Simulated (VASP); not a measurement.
The system is Ce.

```
Ce
1.0
     0.00000    2.33904    2.33904
     2.33904    0.00000    2.33904
     2.33904    2.33904    0.00000
Ce
1
Direct
  0.00000 0.00000 0.00000
```

Base run:

```yaml
Program: VASP 6.6.1
Functional: r2SCAN
Potentials_or_basis: VASP PAW PBE potentials, release 64 (Ce)
Cutoff: 520 eV
k_mesh: 12 × 12 × 12
Occupations: fermi-dirac, width 0.01 eV
Spin: no spin polarisation
```

Its results: band gap on the k mesh zero (band 6 reaches 10.40 eV, above the bottom of band 7 at 9.87 eV); pressure -0.8 GPa.

The run is repeated on the same cell with these changes: occupations from fermi-dirac, width 0.01 eV to fermi-dirac, width 0.6 eV. What comes out?

Band gap on the k mesh zero (band 6 reaches 10.81 eV, above the bottom of band 7 at 10.14 eV); pressure 9.8 GPa.

Caveats: the PAW data sets were made with another functional, which shifts forces and pressure a little; spin-orbit coupling is left out, which moves the levels of the heavy elements.

Of two timed runs behind this (r2SCAN single point), the shorter needed 2.2 min of wall time and the longer 4 min, on one MPI rank of Intel Xeon Platinum 8259CL (Skylake/Cascade Lake). Launch command: `mpirun -np 1 vasp_std > vasp.out`. The hosts were shared with other jobs.

Refining the calculation:

There is a warning in the output of one of the VASP runs behind these results (Ce, r2SCAN, 12×12×12 mesh):

```
Your highest band is occupied at some k-points! Unless you are
performing a calculation for an insulator or semiconductor, without
unoccupied bands, you have included TOO FEW BANDS!! Please increase
the parameter NBANDS in file INCAR to ensure that the highest band
is unoccupied at all k-points. It is always recommended to include
a few unoccupied bands to accelerate the convergence of
molecular-dynamics runs (even for insulators or semiconductors),
since the presence of unoccupied bands improves wavefunction
prediction and helps to suppress 'band-crossings'.
```

With 12 bands the highest one wasn't always empty. A run without an empty band can't tell whether further states should be occupied, and if they should, its results are off.

The run was repeated with this line in the INCAR, and nothing else changed:

```
NBANDS = 18
```

The warning no longer appears.

|  | first run | second run |
| --- | --- | --- |
| energy per atom, σ → 0 (eV) | -30.9440 | -30.9186 |
| pressure (GPa) | 9.81 | 10.52 |

With the change the energy per atom rises by 0.0254 eV and the pressure rises by 0.71 GPa. As far as this setting goes, the second run's values are the better ones. The other settings and the input cell are as before, and weren't tested.

Both runs used VASP 6.6.1, the later one in a build with local bug fixes that don't change this comparison. The second took 79 s on one core of an Intel Xeon 6975P-C, on a shared host.
